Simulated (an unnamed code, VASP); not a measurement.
# AlAs: VASP beside the unnamed code, part 2 of 3

Aim: how closely do two programs agree when they are given the same cell, functional and k mesh? The cell is taken from a series of runs on this material, whose earlier steps may have relaxed, scaled, displaced or heated it; both programs get it as it stands.

VASP 6.6.1 and the unnamed code.

So far: The starting structure; the unnamed code: zone-centre phonons, LDA.

## 3. VASP: zone-centre phonons, LDA

Level of this step: LDA; plane waves and PAW (Al, As) (VASP).

The same cell, functional (in two slightly different forms) and mesh now go to VASP, with its own data sets.

Lines of VASP's logs that name or quote its potential files are left out.

File INCAR:

```
SYSTEM = AlAs
PREC = Accurate
ENCUT = 500
EDIFF = 1E-08
NELM = 120
ISMEAR = 0
SIGMA = 0.01
LREAL = .FALSE.
ALGO = Normal
GGA = PW92
NBANDS = 10
LORBIT = 11
LWAVE = .FALSE.
LCHARG = .FALSE.
ISIF = 2
IBRION = 8
LEPSILON = .TRUE.
LASPH = .TRUE.
GGA_COMPAT = .FALSE.
EFERMI = MIDGAP
```

File POSCAR:

```
AlAs
1.0
    0.0000000000      2.8201376056      2.8201376056
    2.8201376056      0.0000000000      2.8201376056
    2.8201376056      2.8201376056      0.0000000000
Al As
1 1
Direct
    0.0000000000      0.0000000000      0.0000000000
    0.2500000000      0.2500000000      0.2500000000
```

File KPOINTS:

```
Automatic mesh
0
Gamma
4 4 4
0 0 0
```

Potentials, in the order of the species: Al and As (LDA family, release 64).

Launch:

```
$ mpirun -np 1 vasp_std
```

The program printed:

```text
[banner, memory and clock lines left out]
running    1 mpi-ranks, on    1 nodes
 distrk:  each k-point on    1 cores,    1 groups
 distr:  one band on    1 cores,    1 groups

 POSCAR found type information on POSCAR AlAs
 POSCAR found :  2 types and       2 ions
|                                                                             |
|               ----> ADVICE to this user running VASP <----                  |
|                                                                             |
|     You enforced a specific xc type in the INCAR file but a different       |
|     [... a line on the potential file left out ...]
|     I HOPE YOU KNOW WHAT YOU ARE DOING!                                     |
|                                                                             |

 LDA part: xc-table for (Slater(with rela. corr.)+PW92), standard interpolation
 POSCAR, INCAR and KPOINTS ok, starting setup
 FFT: planning ... GRIDC
 FFT: planning ... GRID_SOFT
 FFT: planning ... GRID
 WAVECAR not read
 entering main loop
       N       E                     dE             d eps       ncg     rms          rms(c)
DAV:   1     0.125012152815E+02    0.12501E+02   -0.31871E+03   160   0.588E+02
DAV:   2    -0.988947075909E+01   -0.22391E+02   -0.20542E+02   228   0.867E+01
DAV:   3    -0.107328976013E+02   -0.84343E+00   -0.84124E+00   206   0.181E+01
DAV:   4    -0.107398904598E+02   -0.69929E-02   -0.69919E-02   194   0.192E+00
DAV:   5    -0.107399747161E+02   -0.84256E-04   -0.84255E-04   182   0.214E-01    0.346E+00
DAV:   6    -0.104539151830E+02    0.28606E+00   -0.46241E-01   168   0.267E+00    0.195E+00
DAV:   7    -0.103893527216E+02    0.64562E-01   -0.21508E-01   182   0.192E+00    0.696E-01
DAV:   8    -0.103855637175E+02    0.37890E-02   -0.15654E-02   172   0.621E-01    0.105E-01
DAV:   9    -0.103855146380E+02    0.49079E-04   -0.79132E-04   182   0.153E-01    0.479E-02
DAV:  10    -0.103855321032E+02   -0.17465E-04   -0.34356E-05   186   0.335E-02    0.132E-02
DAV:  11    -0.103855341685E+02   -0.20652E-05   -0.29176E-06   190   0.975E-03    0.589E-03
DAV:  12    -0.103855338813E+02    0.28721E-06   -0.16470E-06   176   0.528E-03    0.170E-03
DAV:  13    -0.103855338746E+02    0.66306E-08   -0.65066E-08   204   0.153E-03
   1 F= -.10385534E+02 E0= -.10385534E+02  d E =0.000000E+00
 Linear response reoptimize wavefunctions to high precision
DAV:   1    -0.103855338729E+02    0.17590E-08   -0.89476E-09   178   0.435E-04
DAV:   2    -0.103855338729E+02   -0.11369E-10   -0.13034E-10   100   0.831E-05
 Linear response G [H, r] |phi>, progress :
  Direction:   1
       N       E                     dE             d eps       ncg     rms
RMM:   1    -0.496675654985E+02   -0.49668E+02   -0.13054E+01   380   0.446E+01
RMM:   2    -0.438395190802E+02    0.58280E+01   -0.36542E+00   265   0.117E+01
RMM:   3    -0.438460671882E+02   -0.65481E-02   -0.66332E-02   272   0.159E+00
RMM:   4    -0.438464792483E+02   -0.41206E-03   -0.11670E-03   282   0.243E-01
RMM:   5    -0.438464974166E+02   -0.18168E-04   -0.37299E-05   279   0.407E-02
RMM:   6    -0.438464980599E+02   -0.64328E-06    0.12886E-06   292   0.792E-03
RMM:   7    -0.438464980924E+02   -0.32536E-07    0.57861E-06   285   0.159E-03
RMM:   8    -0.438464980833E+02    0.91524E-08    0.15573E-05   280   0.412E-04
RMM:   9    -0.438464981774E+02   -0.94103E-07    0.49540E-07   222   0.164E-04
RMM:  10    -0.438464981748E+02    0.26023E-08    0.16911E-06   186   0.122E-04
RMM:  11    -0.438464981704E+02    0.43431E-08    0.20447E-08   164   0.119E-04
 Linear response G [H, r] |phi>, progress :
  Direction:   2
       N       E                     dE             d eps       ncg     rms
RMM:   1    -0.504498068149E+02   -0.50450E+02   -0.34793E+01   380   0.440E+01
RMM:   2    -0.440164370462E+02    0.64334E+01   -0.31842E+00   268   0.111E+01
RMM:   3    -0.440292317240E+02   -0.12795E-01   -0.56067E-02   267   0.149E+00
RMM:   4    -0.440296014981E+02   -0.36977E-03   -0.10484E-03   281   0.233E-01
RMM:   5    -0.440296189930E+02   -0.17495E-04   -0.35621E-05   277   0.390E-02
RMM:   6    -0.440296196635E+02   -0.67047E-06   -0.14540E-06   287   0.760E-03
RMM:   7    -0.440296196947E+02   -0.31200E-07   -0.28520E-07   282   0.151E-03
RMM:   8    -0.440296196977E+02   -0.30625E-08   -0.38214E-06   278   0.368E-04
RMM:   9    -0.440296198122E+02   -0.11442E-06   -0.17924E-06   224   0.121E-04
RMM:  10    -0.440296198099E+02    0.22191E-08   -0.34373E-06   196   0.787E-05
RMM:  11    -0.440296198100E+02   -0.88505E-10   -0.34378E-06   166   0.756E-05
RMM:  12    -0.440296198103E+02   -0.26498E-09   -0.87859E-06   165   0.757E-05
RMM:  13    -0.440296198103E+02    0.47095E-10   -0.11091E-05   160   0.762E-05
 Linear response G [H, r] |phi>, progress :
  Direction:   3
       N       E                     dE             d eps       ncg     rms
RMM:   1    -0.269545431993E+02   -0.26955E+02    0.19500E+02   368   0.418E+01
RMM:   2    -0.266141105429E+02    0.34043E+00   -0.25732E+00   263   0.912E+00
RMM:   3    -0.266183736278E+02   -0.42631E-02   -0.57978E-02   258   0.130E+00
RMM:   4    -0.266186214091E+02   -0.24778E-03   -0.10466E-03   269   0.203E-01
RMM:   5    -0.266186384856E+02   -0.17077E-04   -0.38999E-05   271   0.350E-02
RMM:   6    -0.266186391028E+02   -0.61722E-06   -0.36916E-06   277   0.712E-03
[...]
Linear response to external field, progress :
  Direction:   1
       N       E                     dE             d eps       ncg     rms          rms(c)
RMM:   1    -0.192568948431E+01   -0.19257E+01   -0.99754E+00   782   0.371E+00
RMM:   2    -0.202399348081E+01   -0.98304E-01   -0.20780E-02   590   0.670E-01    0.192E+00
RMM:   3    -0.196585537914E+01    0.58138E-01   -0.35918E-02   586   0.848E-01    0.109E+00
RMM:   4    -0.203070172541E+01   -0.64846E-01   -0.42474E-02   579   0.988E-01    0.151E-01
RMM:   5    -0.204669732610E+01   -0.15996E-01   -0.12971E-03   600   0.214E-01    0.247E-02
RMM:   6    -0.204785995855E+01   -0.11626E-02   -0.31421E-05   604   0.343E-02    0.137E-02
RMM:   7    -0.204843188892E+01   -0.57193E-03   -0.32144E-06   601   0.103E-02    0.114E-03
RMM:   8    -0.204845414315E+01   -0.22254E-04    0.15930E-08   634   0.167E-03    0.376E-04
RMM:   9    -0.204845188435E+01    0.22588E-05   -0.88084E-08   616   0.504E-04    0.627E-05
RMM:  10    -0.204845235125E+01   -0.46690E-06   -0.21468E-07   566   0.120E-04    0.226E-05
RMM:  11    -0.204845150645E+01    0.84480E-06   -0.12753E-07   361   0.353E-05    0.360E-06
 change of polarisation eV/A/(eV/A) component  1 :     3.823     1.404     0.336
 dielectric tensor                  component  1 :    16.421     5.664     1.357
 Linear response to external field, progress :
  Direction:   2
       N       E                     dE             d eps       ncg     rms          rms(c)
RMM:   1    -0.192454164121E+01   -0.19245E+01   -0.99640E+00   782   0.371E+00
RMM:   2    -0.202394840682E+01   -0.99407E-01   -0.21389E-02   585   0.672E-01    0.192E+00
RMM:   3    -0.196583484703E+01    0.58114E-01   -0.36741E-02   582   0.853E-01    0.109E+00
RMM:   4    -0.203065730896E+01   -0.64822E-01   -0.43166E-02   577   0.992E-01    0.151E-01
RMM:   5    -0.204672177908E+01   -0.16064E-01   -0.13002E-03   598   0.215E-01    0.248E-02
RMM:   6    -0.204784425393E+01   -0.11225E-02   -0.29938E-05   601   0.339E-02    0.135E-02
RMM:   7    -0.204843207086E+01   -0.58782E-03   -0.30962E-06   599   0.102E-02    0.116E-03
RMM:   8    -0.204845391307E+01   -0.21842E-04    0.21341E-07   631   0.174E-03    0.383E-04
RMM:   9    -0.204845088688E+01    0.30262E-05    0.97044E-07   616   0.522E-04    0.627E-05
RMM:  10    -0.204845154120E+01   -0.65432E-06    0.23367E-06   582   0.126E-04    0.248E-05
RMM:  11    -0.204845061391E+01    0.92729E-06    0.38306E-07   369   0.380E-05    0.355E-06
 change of polarisation eV/A/(eV/A) component  2 :     1.404     3.823     0.331
 dielectric tensor                  component  2 :     5.664    16.421     1.337
 Linear response to external field, progress :
  Direction:   3
       N       E                     dE             d eps       ncg     rms          rms(c)
RMM:   1    -0.191568578764E+01   -0.19157E+01   -0.98754E+00   780   0.371E+00
RMM:   2    -0.202397574150E+01   -0.10829E+00   -0.21224E-02   590   0.674E-01    0.192E+00
RMM:   3    -0.196583316826E+01    0.58143E-01   -0.36736E-02   585   0.853E-01    0.109E+00
RMM:   4    -0.203065322662E+01   -0.64820E-01   -0.43157E-02   577   0.992E-01    0.151E-01
RMM:   5    -0.204672019044E+01   -0.16067E-01   -0.12982E-03   598   0.215E-01    0.248E-02
RMM:   6    -0.204784514735E+01   -0.11250E-02   -0.29897E-05   600   0.338E-02    0.135E-02
RMM:   7    -0.204843195358E+01   -0.58681E-03   -0.31537E-06   600   0.102E-02    0.116E-03
RMM:   8    -0.204845372731E+01   -0.21774E-04   -0.10188E-07   625   0.174E-03    0.384E-04
RMM:   9    -0.204845078734E+01    0.29400E-05   -0.67095E-07   626   0.524E-04    0.630E-05
RMM:  10    -0.204845144254E+01   -0.65520E-06   -0.15894E-06   574   0.127E-04    0.251E-05
RMM:  11    -0.204845051879E+01    0.92375E-06   -0.94327E-08   380   0.383E-05    0.352E-06
 change of polarisation eV/A/(eV/A) component  3 :     1.086     0.655     3.823
 dielectric tensor                  component  3 :     4.379     2.642    16.421
 Linear response DOF=           2
 Linear response progress:
  Degree of freedom:   1/  2
       N       E                     dE             d eps       ncg     rms          rms(c)
RMM:   1    -0.688400406237E-02   -0.68840E-02    0.22242E-03   812   0.537E-01
RMM:   2    -0.590299117046E-02    0.98101E-03   -0.14161E-04   573   0.129E-01    0.498E-02
RMM:   3    -0.587627439570E-02    0.26717E-04   -0.57480E-05   603   0.243E-02    0.303E-02
RMM:   4    -0.583635080014E-02    0.39924E-04    0.97767E-06   591   0.207E-02    0.227E-03
RMM:   5    -0.583025071320E-02    0.61001E-05    0.21236E-06   611   0.303E-03    0.653E-04
RMM:   6    -0.582775570743E-02    0.24950E-05    0.12345E-06   622   0.819E-04    0.235E-04
RMM:   7    -0.582728586933E-02    0.46984E-06    0.11158E-06   622   0.229E-04    0.447E-05
RMM:   8    -0.582736838754E-02   -0.82518E-07   -0.15064E-08   626   0.396E-05    0.169E-05
RMM:   9    -0.582738159249E-02   -0.13205E-07   -0.50139E-08   645   0.143E-05    0.262E-06
RMM:  10    -0.582737449595E-02    0.70965E-08   -0.31282E-08   614   0.392E-06    0.667E-07
 first order change of Fermi-energy  -0.92677E+00
 force on displaced ion       1 direction 1 :  -9.426  -0.000  -0.000
 Born effective charge ion    1 direction 1 :   1.799   0.000   0.000
 Linear response progress:
  Degree of freedom:   2/  2
       N       E                     dE             d eps       ncg     rms          rms(c)
RMM:   1    -0.460727803897E-01   -0.46073E-01    0.86814E-02   783   0.118E+00
RMM:   2    -0.464153128117E-01   -0.34253E-03   -0.38255E-04   585   0.195E-01    0.913E-02
RMM:   3    -0.466075191564E-01   -0.19221E-03    0.25726E-05   601   0.457E-02    0.514E-02
RMM:   4    -0.470061956259E-01   -0.39868E-03    0.26008E-05   591   0.409E-02    0.682E-03
RMM:   5    -0.470096242059E-01   -0.34286E-05    0.15262E-05   619   0.818E-03    0.234E-03
RMM:   6    -0.470063184991E-01    0.33057E-05    0.46868E-07   634   0.116E-03    0.140E-03
RMM:   7    -0.470031486460E-01    0.31699E-05    0.37803E-07   626   0.399E-04    0.180E-04
RMM:   8    -0.470030774529E-01    0.71193E-07    0.17680E-07   644   0.806E-05    0.213E-05
RMM:   9    -0.470031375062E-01   -0.60053E-07   -0.24105E-08   634   0.210E-05    0.321E-06
RMM:  10    -0.470031409732E-01   -0.34670E-08    0.10070E-08   644   0.694E-06    0.270E-06
 first order change of Fermi-energy   0.92707E+00
 force on displaced ion       2 direction 1 :  -9.433  -0.000  -0.000
 Born effective charge ion    2 direction 1 :  -3.555   0.000   0.000
 Born effective charges drift removed
 Linear response finished
```

## Going back: too coarse a k mesh for the dielectric tensor

The dielectric tensor of VASP's phonon run in step 3 comes from a 4×4×4 mesh. It converges far more slowly with the k mesh than the energy does, because the transitions with the least energy weigh most and often lie in a small part of the zone. VASP doesn't warn of that, so only denser meshes can show it.

The rerun has a denser mesh (without the modes, to save time). Changes to INCAR:

```diff
-IBRION = 8
```

KPOINTS:

```
Automatic mesh
0
Gamma
16 16 16
0 0 0
```

VASP rounds the bands to 16 for these ranks. Before and after:

| run | k mesh | ε∞ xx |
| --- | --- | --- |
| first run | 4×4×4 | 16.421 |
| the same again | 4×4×4 | 16.421 |
| test | 6×6×6 | 11.328 |
| test | 8×8×8 | 10.022 |
| test | 12×12×12 | 9.518 |
| rerun | 16×16×16 | 9.468 |

The last two rows agree within 0.051 in ε∞, so these results are converged in this setting to about that. The first run was on 1 MPI rank of Intel Xeon Platinum 8375C at 2.90GHz (Ice Lake), shared host. The new runs used another build of VASP 6.6.1, on 8 MPI ranks of AMD EPYC (Zen 4) in a virtual machine, shared host.

ε∞ xx goes from 16.421 to 9.468 (-42.3 %). These values supersede the first ones. Other numbers and conclusions above still rest on the first settings, and may be off too.

(Part 2 of 3 ends here.)

[Lines on the potential files, build, host, timing and source positions are cut from VASP's logs without a mark.]

[Logs are printed without paths, hosts, clocks, repeated set-up lines and the standing remarks that a program may print on its own settings, such as how far it seeks lower states.]

[Hosts, paths, dates, database ids (printed as entryN), source tags and the programs' standing remarks are cut or masked in the printed files.]

[VASP runs that did not converge can be left out without a line of their own.]
